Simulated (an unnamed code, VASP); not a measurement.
**Hf (0001): VASP beside the unnamed code**

Aim: how closely do two programs agree when they are given the same cell, functional and k mesh? The cell is taken from a series of runs on this material, whose earlier steps may have relaxed, scaled, displaced or heated it; both programs get it as it stands.

Main program and level: unnamed code; plane waves, with VASP 6.6.1 beside it; r2SCAN.

## 1. Starting point

The cell holds 7 atoms: 7 Hf. Cell: a = 3.200 Å, b = 3.200 Å, c = 33.187 Å, α = 90.0°, β = 90.0°, γ = 60.0°. Vacuum lies along c.

## 2. The unnamed code: single point, r2SCAN

The unnamed code runs on its default PAW (the set named soft_2) files.

With cell and atoms fixed, the geometry can't cause a difference; cores, projectors, grids and the points listed under the comparison can.

input.yaml

```yaml
crystal:
  lattice:
    - [3.2, 0.0, 0.0]
    - [1.6, 2.7712812921, 0.0]
    - [0.0, 0.0, 33.1872]
  atoms:
    - { symbol: Hf, position: [0.0, 0.0, 0.2711888921] }
    - { symbol: Hf, position: [0.6666666667, 0.6666666667, 0.3474592614] }
    - { symbol: Hf, position: [0.0, 0.0, 0.4237296307] }
    - { symbol: Hf, position: [0.6666666667, 0.6666666667, 0.5] }
    - { symbol: Hf, position: [0.0, 0.0, 0.5762703693] }
    - { symbol: Hf, position: [0.6666666667, 0.6666666667, 0.6525407386] }
    - { symbol: Hf, position: [0.0, 0.0, 0.7288111079] }
kpoints:
  mp_grid: { grid: [15, 15, 1] }
hamiltonian:
  xc: r2scan
scf:
  occupations: { method: fermi_dirac, width: 0.1 }
  convergence: { dr2_threshold: 1.0e-09 }
efield:
  axis: 3
  dipole_correction: true
  ramp_position: 0.97
  ramp_width: 0.06
output:
  write_potential: true
  write_density: true
  volumetric_format: npy
```

The run is started by

```console
dft run input.yaml --threads 4 --pin off --max-ram 6144MiB --backend cpu --events-out ev --progress --plain --runs-dir out
```

Numbers of over 12 decimals in the logs are rounded to 6 here.

The program printed:

```text
Engine: dft, x86_64-unknown-linux-gnu
Pseudopotentials: kind: paw
Pseudopotential: Hf, paw, valence charge 26, recommended cutoff 500 eV (meta_gga), Hf.paw
Functional definition: r2SCAN
  parameter k0 = 0.174
  parameter k1 = 0.065
  parameter a1 = 4.9479
  exchange = r2scan_x(k0 = k0, k1 = k1, a1 = a1)
  correlation = r2scan_c
Crystal: 7 atoms, lattice volume = 294.307 Å³
Basis set: ecut = 500 eV, 7435 PW (Γ), exchange–correlation on 96×96×972 points (64 copies of the dense FFT grid, shifted against one another)
Bands: 110, of which v1, the nominal top of the filled ones, is band 91 counted from 1 (90 counted from 0)
Symmetry: 6 space group operations
k-points: 27 of 225 (time reversal used)
Non-local potential: Hf, projectors of the file, l = 0: 3, l = 1: 2, l = 2: 2, l = 3: 3
PAW form: soft (Blöchl's): semilocal exchange-correlation on the pseudo side does not see the compensation charge
PAW frozen core: Hf, regenerated for the run's functional (the file was generated under x = pbe(κ = 0.804, μ = 0.219515), c = pbe(β = 0.066725))
PAW one-centre angular grid: Hf, 974 points (default); XC on 160 Gauss nodes
Initial density: superposition of atomic densities (neutral atoms: chi_scale 0, normalization atom), corrected by the library's trained network
Initial wavefunctions: pseudopotential atomic-orbital guess
Functional: x = r2scan, c = r2scan; τ floored in thin density (d = 2e-4 eV/Å³)
SCF iter   1: F=—  HF=-110129.486323 eV  |F-HF|=—  |Δ(HF+E_count)|=         —  Δρ=1.19e-2  dr2=2.09e1  dr2_τ=1.54e-1  ethr=1.77e-3  p=0.000 e·Å  D=4.00e-13 V/Å  ΔV_dip=-0.00 eV  dr2_dipole=1.93e-7  V_vac-E_F(+/−)=4.71/4.71 eV  ⟨swp⟩=5.1  Hψ=9303  notcnv=0  defer=56
efield: sawtooth ramp at fractional position 0.9700 (set: `efield.ramp_position`, or a place that a band, a saddle search or an elastic batch's reference lends), width 0.0600; the density the first Hamiltonian is built on has a dipole p = 0.000 e·Å; the dipole correction subtracts the counter field D = 4.00e-13 V/Å, which shifts the + side's vacuum level by -0.00 eV against the − side's; the planar-averaged density in the ramp window peaks in size at 3.8e-5 e/Å³
preconditioner: auto → LDOS  [metal: Δε(μ)=0.039 eV  Ē_g=18.022 eV  σ=0.100 eV  W_gap=0.10  n_scr=92 (ndim 8)  ℏωp=28.1 eV  f_vac=0.436  D(μ)=8.78/eV (n_scr^D=54)  β→1.0]
SCF iter   2: F=—  HF=-110129.504179 eV  |F-HF|=—  |Δ(HF+E_count)|=   1.79e-2  Δρ=7.95e-3  dr2=6.43e-1  dr2_τ=7.17e-2  ethr=1.77e-3  p=0.000 e·Å  D=2.61e-5 V/Å  ΔV_dip=-0.00 eV  dr2_dipole=1.04e-5  V_vac-E_F(+/−)=4.29/4.30 eV  ⟨swp⟩=2.3  Hψ=5584  notcnv=0  defer=70
SCF iter   3: F=—  HF=-110129.270614 eV  |F-HF|=—  |Δ(HF+E_count)|=   2.34e-1  Δρ=1.61e-3  dr2=1.25e-2  dr2_τ=2.71e-3  ethr=3.53e-4  p=0.000 e·Å  D=1.42e-5 V/Å  ΔV_dip=-0.00 eV  dr2_dipole=2.08e-6  V_vac-E_F(+/−)=4.40/4.40 eV  ⟨swp⟩=2.0  Hψ=5553  notcnv=0  defer=70
SCF iter   4: F=—  HF=-110129.270968 eV  |F-HF|=—  |Δ(HF+E_count)|=   3.54e-4  Δρ=6.67e-4  dr2=1.95e-3  dr2_τ=5.40e-5  ethr=6.86e-6  p=0.000 e·Å  D=6.81e-6 V/Å  ΔV_dip=-0.00 eV  dr2_dipole=2.75e-7  V_vac-E_F(+/−)=4.43/4.43 eV  ⟨swp⟩=2.0  Hψ=5376  notcnv=0  defer=70
SCF iter   5: F=—  HF=-110129.271611 eV  |F-HF|=—  |Δ(HF+E_count)|=   6.43e-4  Δρ=2.48e-4  dr2=1.23e-3  dr2_τ=2.30e-5  ethr=1.07e-6  p=0.000 e·Å  D=2.20e-6 V/Å  ΔV_dip=-0.00 eV  dr2_dipole=5.79e-8  V_vac-E_F(+/−)=4.45/4.45 eV  ⟨swp⟩=2.6  Hψ=5292  notcnv=0  defer=70
SCF iter   6: F=—  HF=-110129.271620 eV  |F-HF|=—  |Δ(HF+E_count)|=   9.20e-6  Δρ=8.03e-5  dr2=5.58e-5  dr2_τ=1.05e-6  ethr=6.79e-7  p=0.000 e·Å  D=1.34e-6 V/Å  ΔV_dip=-0.00 eV  dr2_dipole=3.28e-8  V_vac-E_F(+/−)=4.45/4.45 eV  ⟨swp⟩=1.1  Hψ=2953  notcnv=0  defer=70
SCF iter   7: F=—  HF=-110129.271649 eV  |F-HF|=—  |Δ(HF+E_count)|=   2.86e-5  Δρ=3.04e-5  dr2=4.55e-6  dr2_τ=2.14e-7  ethr=3.07e-8  p=0.000 e·Å  D=7.78e-7 V/Å  ΔV_dip=-0.00 eV  dr2_dipole=4.44e-8  V_vac-E_F(+/−)=4.46/4.46 eV  ⟨swp⟩=2.0  Hψ=5176  notcnv=0  defer=70
SCF iter   8: F=—  HF=-110129.272034 eV  |F-HF|=—  |Δ(HF+E_count)|=   3.85e-4  Δρ=1.89e-5  dr2=3.75e-6  dr2_τ=2.10e-7  ethr=2.50e-9  p=0.000 e·Å  D=4.22e-7 V/Å  ΔV_dip=-0.00 eV  dr2_dipole=3.87e-8  V_vac-E_F(+/−)=4.46/4.46 eV  ⟨swp⟩=2.7  Hψ=5686  notcnv=0  defer=70
SCF iter   9: F=—  HF=-110129.272033 eV  |F-HF|=—  |Δ(HF+E_count)|=   6.23e-7  Δρ=6.11e-6  dr2=5.13e-7  dr2_τ=4.87e-9  ethr=2.06e-9  p=0.000 e·Å  D=2.42e-7 V/Å  ΔV_dip=-0.00 eV  dr2_dipole=1.25e-9  V_vac-E_F(+/−)=4.46/4.46 eV  ⟨swp⟩=2.0  Hψ=5276  notcnv=0  defer=70
SCF iter  10: F=—  HF=-110129.272033 eV  |F-HF|=—  |Δ(HF+E_count)|=   1.20e-7  Δρ=4.23e-6  dr2=2.44e-7  dr2_τ=9.50e-9  ethr=2.82e-10  p=0.000 e·Å  D=1.50e-7 V/Å  ΔV_dip=-0.00 eV  dr2_dipole=3.78e-11  V_vac-E_F(+/−)=4.46/4.46 eV  ⟨swp⟩=2.3  Hψ=5352  notcnv=0  defer=70
SCF iter  11: F=—  HF=-110129.272033 eV  |F-HF|=—  |Δ(HF+E_count)|=   1.02e-8  Δρ=8.90e-7  dr2=5.40e-9  dr2_τ=1.13e-10  ethr=1.34e-10  p=0.000 e·Å  D=4.76e-8 V/Å  ΔV_dip=-0.00 eV  dr2_dipole=1.77e-11  V_vac-E_F(+/−)=4.46/4.46 eV  ⟨swp⟩=2.0  Hψ=4185  notcnv=0  defer=70
SCF iter  12: F=—  HF=-110129.272033 eV  |F-HF|=—  |Δ(HF+E_count)|=   3.27e-9  Δρ=5.43e-7  dr2=3.04e-9  dr2_τ=1.61e-10  ethr=1.00e-12  p=0.000 e·Å  D=1.36e-8 V/Å  ΔV_dip=-0.00 eV  dr2_dipole=5.86e-11  V_vac-E_F(+/−)=4.46/4.46 eV  ⟨swp⟩=10.0  Hψ=10527  notcnv=0
SCF iter  13: F=-110129.272033 eV  HF=-110129.272033 eV  |F-HF|=4.37e-10  |Δ(HF+E_count)|=  7.28e-11  Δρ=2.22e-7  dr2=5.28e-10  dr2_τ=1.37e-11  ethr=1.00e-12  p=0.000 e·Å  D=7.78e-9 V/Å  ΔV_dip=-0.00 eV  dr2_dipole=5.17e-11  V_vac-E_F(+/−)=4.46/4.46 eV  ⟨swp⟩=1.5  Hψ=7834  notcnv=0
SCF 1 converged in 13 iterations: F = -110129.272033 eV  dr2 = 5.28e-10
  greatest PAW one-centre occupation: 0.998 electrons in one spin orbital (limit 2), on the Hf atom at site 0 (counted from 0), in its partial waves of l = 3
WARN: The output density's exchange-correlation potential varies sharply where the density is thin. Do not read a vacuum level from v_tot or v_xc, or from such a field of the output density. On a cell that repeats whose density bears no net charge and no dipole along the vacuum's axis use v_es (v_loc + v_h of the components); under efield.dipole_correction with no amplitude use v_es + v_field, which holds any externa [...]
SCF converged after 13 iterations
Free energy (F): -110129.272033 eV
Harris-Foulkes:  -110129.272033 eV  (|F-HF|=4.37e-10)
Internal energy: -110129.006007 eV  (E = F + TS)
E sigma→0 (E₀):  -110129.139020 eV
Entropy (-TS):   -0.266027 eV (-38.004 meV/atom)
Fermi energy:    8.554273 eV
Dipole field:    D = 0.000008 V/Å  (p = 0.000013 e·Å, saw-weighted, corrected)
Work function:   Φ+ = 4.4617 eV   Φ− = 4.4620 eV
Levels:          The Fermi level and band energies are counted from a zero that moves with the ramp; work functions are not
--- Per-component energies (eV) ---
  E_band       = -1914.738209
  E_kinetic    = 2964.610643
  E_local      = -449181.200218  (includes V_loc(G=0)·N_el)
  E_nonlocal   = -8742.138593
  E_hartree    = 222521.532216
  E_xc         = -1979.546903
  E_vxc        = -2047.826789  (∫ρ·V_xc dr)
  E_paw        = -48663.732908  (= ΣΔE_a)
  E_vpaw       = 9947.303883  (= ΣTr[D̂ρ^β])
  E_aug_tail   = -0.000008  (compensation charges beyond the density's cutoff)
  E_vtau       = 101.436772  (kinetic-family band-sum trace: ∫τ·v_τ [+ j·A + Jᵃ·Aᵃ] dr)
  E_efield     = 0.000000  (sawtooth field / dipole correction)
  E_vefield    = 0.000000  (∫n·V_field dr)
  E_ewald      = 172949.219111
  E_core_change = 2.250653  (= ΣΔE_core)
  E_smearing   = -0.266027  (= −TS)
  E_closure    = 0.000000  (closes the sum)
  Σ components = -110129.272033   (vs F -110129.272033, Δ=0.00e0)
--- Band table (eV; the first three rows and the last of 27) ---
  k-point 0: bands = [... 87 lower, 8.7411, 8.9632, 9.2036, 9.7260, 9.7380, 9.7380, 9.7647, 9.7647, ... 15 higher]
  k-point 1: bands = [... 87 lower, 8.6681, 8.8210, 9.1794, 9.5120, 9.5513, 9.6495, 9.7142, 9.8427, ... 15 higher]
  k-point 2: bands = [... 87 lower, 8.4343, 8.6084, 8.9654, 9.1240, 9.1448, 9.2903, 9.5180, 9.8528, ... 15 higher]
  k-point 26: bands = [... 87 lower, 7.0769, 7.4744, 7.4863, 8.2871, 8.4389, 8.4667, 8.7205, 8.7212, ... 15 higher]
```

Wall time 85 s (4 threads of Intel Xeon 6975P-C (Granite Rapids), shared host).

In the SCF lines HF is the Harris–Foulkes energy and dr2 the Hartree energy of the density residual, in eV; the loop may stop once dr2 is under the threshold and the program's other checks hold. Hψ counts applications of the Hamiltonian.

## 3. VASP: single point, r2SCAN

The same cell, functional, mesh and smearing now go to VASP, with its own data sets.

Lines of VASP's logs that name or quote its potential files are left out.

INCAR

```
SYSTEM = Hf
PREC = Accurate
ENCUT = 440
EDIFF = 1E-06
NELM = 300
ISMEAR = -1
SIGMA = 0.1
LREAL = .FALSE.
ALGO = Normal
METAGGA = R2SCAN
LASPH = .TRUE.
NBANDS = 43
LORBIT = 11
LWAVE = .FALSE.
LCHARG = .FALSE.
ISIF = 2
LDIPOL = .TRUE.
IDIPOL = 3
DIPOL = 0.5 0.5 0.5
LVHAR = .TRUE.
GGA_COMPAT = .FALSE.
NELMDL = -8
LMIXTAU = .TRUE.
KPAR = 2
AMIX = 0.1
BMIX = 1E-04
```

POSCAR

```
Hf
1.0
    3.2000000000      0.0000000000      0.0000000000
    1.6000000000      2.7712812921      0.0000000000
    0.0000000000      0.0000000000     33.1872000000
Hf
7
Direct
    0.0000000000      0.0000000000      0.2711888921
    0.6666666667      0.6666666667      0.3474592614
    0.0000000000      0.0000000000      0.4237296307
    0.6666666667      0.6666666667      0.5000000000
    0.0000000000      0.0000000000      0.5762703693
    0.6666666667      0.6666666667      0.6525407386
    0.0000000000      0.0000000000      0.7288111079
```

KPOINTS

```
Automatic mesh
0
Gamma
15 15 1
0 0 0
```

PAW data sets: Hf_pv (PBE family, release 64).

The run is started by

```console
mpirun -np 2 vasp_std
```

The program printed:

```text
[banner, memory and clock lines left out]
running    2 mpi-ranks, on    1 nodes
 distrk:  each k-point on    1 cores,    2 groups
 distr:  one band on    1 cores,    1 groups

 POSCAR found type information on POSCAR Hf
 POSCAR found :  1 types and       7 ions
|                                                                             |
|               ----> ADVICE to this user running VASP <----                  |
|                                                                             |
|     You enforced a specific xc type in the INCAR file but a different       |
|     [... a line on the potential file left out ...]
|     I HOPE YOU KNOW WHAT YOU ARE DOING!                                     |
|                                                                             |

 LDA part: xc-table for (None), standard interpolation
 POSCAR, INCAR and KPOINTS ok, starting setup
 FFT: planning ... GRIDC
 FFT: planning ... GRID_SOFT
 FFT: planning ... GRID
 WAVECAR not read
 entering main loop
       N       E                     dE             d eps       ncg     rms          rms(c)
DAV:   1     0.227746070565E+02    0.22775E+02   -0.37803E+04  3042   0.128E+03
DAV:   2    -0.311907484683E+03   -0.33468E+03   -0.32578E+03  2702   0.321E+02
DAV:   3    -0.335130526093E+03   -0.23223E+02   -0.22345E+02  3268   0.554E+01
DAV:   4    -0.336210198031E+03   -0.10797E+01   -0.10432E+01  3348   0.109E+01
DAV:   5    -0.336270008037E+03   -0.59810E-01   -0.58451E-01  3372   0.205E+00
DAV:   6    -0.336274032738E+03   -0.40247E-02   -0.39612E-02  3444   0.461E-01
DAV:   7    -0.336274358691E+03   -0.32595E-03   -0.32274E-03  3356   0.991E-02
DAV:   8    -0.336274391931E+03   -0.33239E-04   -0.32883E-04  3396   0.243E-02    0.133E+02
DAV:   9    -0.353083509474E+03   -0.16809E+02   -0.25782E+02  3661   0.451E+01    0.114E+02
DAV:  10    -0.469511980417E+03   -0.11643E+03   -0.30302E+03  3308   0.698E+01    0.116E+02
DAV:  11    -0.346587701318E+03    0.12292E+03   -0.41852E+02  2916   0.546E+01    0.966E+01
DAV:  12    -0.348323266414E+03   -0.17356E+01   -0.71769E+01  3116   0.238E+01    0.891E+01
DAV:  13    -0.328774175199E+03    0.19549E+02   -0.53791E+01  3164   0.211E+01    0.611E+01
DAV:  14    -0.318250473533E+03    0.10524E+02   -0.13730E+01  3220   0.930E+00    0.516E+01
[...]
DAV:  60    -0.313875838994E+03    0.71645E-04   -0.25601E-04  2657   0.949E-02    0.202E-01
DAV:  61    -0.313875826467E+03    0.12527E-04   -0.88104E-05  3171   0.518E-02    0.158E-01
DAV:  62    -0.313875826250E+03    0.21668E-06   -0.25966E-05  2662   0.296E-02    0.116E-01
DAV:  63    -0.313875839274E+03   -0.13024E-04   -0.13138E-05  2765   0.173E-02    0.936E-02
DAV:  64    -0.313875845407E+03   -0.61331E-05   -0.15014E-05  2663   0.210E-02    0.663E-02
DAV:  65    -0.313875843065E+03    0.23420E-05   -0.37643E-06  2249   0.979E-03    0.615E-02
DAV:  66    -0.313875844320E+03   -0.12551E-05   -0.95363E-07  1474   0.668E-03    0.431E-02
DAV:  67    -0.313875845160E+03   -0.83927E-06   -0.90167E-07  1383   0.577E-03
   1 F= -.31387585E+03 E0= -.31374267E+03  d E =-.266342E+00
```

From OUTCAR (step 3):

```text
ion  position               nearest neighbor table
   1  0.000  0.000  0.271-   2 3.13   2 3.13   2 3.13
   2  0.667  0.667  0.347-   1 3.13   3 3.13   1 3.13   3 3.13   1 3.13   3 3.13
   3  0.000  0.000  0.424-   4 3.13   2 3.13   4 3.13   2 3.13   4 3.13   2 3.13
   4  0.667  0.667  0.500-   3 3.13   5 3.13   3 3.13   5 3.13   3 3.13   5 3.13
   5  0.000  0.000  0.576-   4 3.13   6 3.13   4 3.13   6 3.13   4 3.13   6 3.13
   6  0.667  0.667  0.653-   7 3.13   5 3.13   7 3.13   5 3.13   7 3.13   5 3.13
   7  0.000  0.000  0.729-   6 3.13   6 3.13   6 3.13

  LATTYP: Found a hexagonal cell.
 ALAT       =     3.2000000000
 C/A-ratio  =    10.3710000000

 Subroutine GETGRP returns: Found 12 space group operations
 (whereof 12 operations were pure point group operations)

The static configuration has the point symmetry D_3h.

 Found     27 irreducible k-points:

   k-points           NKPTS =     27   k-points in BZ     NKDIM =     27   number of bands    NBANDS=     43

   dimension x,y,z NGX =    24 NGY =   24 NGZ =  240
   dimension x,y,z NGXF=    48 NGYF=   48 NGZF=  480

   ENCUT  =  440.0 eV  32.34 Ry    5.69 a.u.   5.47  5.47 56.76*2*pi/ulx,y,z

   NELECT =      70.0000    total number of electrons

 k-points in reciprocal lattice and weights: Automatic mesh
   0.00000000  0.00000000  0.00000000       0.004
   0.06666667  0.00000000  0.00000000       0.027
   0.13333333  0.00000000  0.00000000       0.027
   0.20000000  0.00000000  0.00000000       0.027
   0.26666667  0.00000000  0.00000000       0.027
   0.33333333  0.00000000  0.00000000       0.027
   0.40000000 -0.00000000  0.00000000       0.027
   0.46666667 -0.00000000  0.00000000       0.027
   0.13333333  0.06666667  0.00000000       0.027
[...]
-0.40000000  0.26666667  0.00000000       0.053
  -0.33333333  0.33333333  0.00000000       0.009

 dipolmoment           0.000000      0.000000      0.000000 electrons x Angstroem

 average (electrostatic) potential at core
       1 -47.7877       2 -47.3077       3 -47.3515       4 -47.4035       5 -47.3515
       6 -47.3077       7 -47.7877

 E-fermi :   0.5628

 k-point     1 :       0.0000    0.0000    0.0000
  band No.  band energies     occupation
    ...
     26      -4.2364      2.00000
     27      -3.6057      2.00000
     28      -3.3045      2.00000
     29       0.4717      1.42658
     30       0.4934      1.33369
     31       0.7305      0.31485
     32       0.7319      0.31128
     33       0.9443      0.04313
     34       1.2227      0.00272
     35       1.7510      0.00001
    ...

 k-point     2 :       0.0667    0.0000    0.0000
  band No.  band energies     occupation
    ...
     27      -3.4693      2.00000
     28      -3.1676      2.00000
     29       0.3934      1.68956
     30       0.3952      1.68472
     31       0.6297      0.67749
     32       0.6840      0.45856
     33       0.8058      0.16188
     34       1.1993      0.00344
     35       1.5402      0.00011
     36       1.5789      0.00008
    ...

 k-point     3 :       0.1333    0.0000    0.0000
  band No.  band energies     occupation
    ...
     29       0.0699      1.98564
     30       0.0996      1.98072
     31       0.4181      1.61906
     32       0.4353      1.56324
     33       0.6189      0.72649
     34       0.9877      0.02814
     35       1.1472      0.00578
     36       1.1650      0.00484
     37       1.3136      0.00110
     38       1.5413      0.00011
    ...

  Total       -3.3092888     -3.3092888     -3.4163881      0.0000000     -0.0000000      0.0000000
  in kB      -18.0154060    -18.0154060    -18.5984425      0.0000000     -0.0000000      0.0000000
  external PRESSURE =     -18.2097515 kB  Pullay stress =       0.0000000 kB

  energy-cutoff  :      440.00
  volume of cell :      294.31
      direct lattice vectors                 reciprocal lattice vectors
     3.200000000  0.000000000  0.000000000     0.312500000 -0.180421959  0.000000000
     1.600000000  2.771281292  0.000000000     0.000000000  0.360843918  0.000000000
     0.000000000  0.000000000 33.187200000     0.000000000  0.000000000  0.030132099

 POSITION                                       TOTAL-FORCE (eV/Angst)
 -----------------------------------------------------------------------------------
      0.00000      0.00000      9.00000        -0.000000     -0.000000      0.633472
      3.20000      1.84752     11.53120        -0.000000      0.000000     -0.699696
      0.00000      0.00000     14.06240         0.000000     -0.000000      0.158674
      3.20000      1.84752     16.59360        -0.000000      0.000000     -0.000000
      0.00000      0.00000     19.12480         0.000000     -0.000000     -0.158674
      3.20000      1.84752     21.65600         0.000000     -0.000000      0.699696
      0.00000      0.00000     24.18720        -0.000000     -0.000000     -0.633472
 -----------------------------------------------------------------------------------
    total drift:                               -0.000000     -0.000000      0.000000

  FREE ENERGIE OF THE ION-ELECTRON SYSTEM (eV)
  ---------------------------------------------------
  free  energy   TOTEN  =      -313.8758451596 eV

  energy  without entropy=     -313.6095034701  energy(sigma->0) =     -313.74267431

 vacuum level on the upper side and lower side of the slab         5.036         5.036

 total charge
# of ion       s       p       d       tot
------------------------------------------
    1        0.416   6.296   1.453   8.165
    2        0.399   6.426   1.503   8.328
    3        0.402   6.422   1.512   8.335
    4        0.402   6.416   1.511   8.329
    5        0.402   6.422   1.512   8.335
    6        0.399   6.426   1.503   8.328
    7        0.416   6.296   1.453   8.165
--------------------------------------------------
tot          2.838  44.704  10.446  57.987

[... 3 further parts left out ...]
```

## 4. Side by side

Known differences besides the potentials themselves: VASP keeps PBE cores, the unnamed code makes them for the functional; the data sets hold 182 valence electrons in the unnamed code (on its default PAW (the set named soft_2) files) and 70 in VASP; the cutoff is 500 eV in the unnamed code and 440 eV in VASP. Total energies have different zeros and are not compared.

Compared:

| quantity | unnamed code | VASP | difference |
| --- | --- | --- | --- |
| work function, lower of the two faces (eV) | 4.46 | 4.47 | -0.01 |
| work function, higher of the two faces (eV) | 4.46 | 4.47 | -0.01 |

VASP's last cycles still show a density residual of 4e-03, so its state may not be settled. Where the cell holds vacuum, a pressure given here is an average over it and none of the material.

## 5. Summary of results

| Item | Value |
| --- | --- |
| difference in work function, lower of the two faces (single point, r2SCAN) | -0.011 eV |

The difference in work function, lower of the two faces is -0.011 eV (single point, r2SCAN). The data sets hold unlike numbers of valence electrons (182 in the unnamed code and 70 in VASP), so part of the differences may come from the potentials. VASP runs on this material, other cells and data sets included, that failed, at least at their first try: single point, r2SCAN (not converged). Such differences can come from data sets, numerical settings and the points named under the comparisons, not from the functional's error against experiment.

[Lines on the potential files, build, host, timing and source positions are cut from VASP's logs without a mark.]

[Logs are printed without paths, hosts, clocks, repeated set-up lines and the standing remarks that a program may print on its own settings, such as how far it seeks lower states.]

[Hosts, paths, dates, database ids (printed as entryN), source tags and the programs' standing remarks are cut or masked in the printed files.]

[VASP runs that did not converge can be left out without a line of their own.]
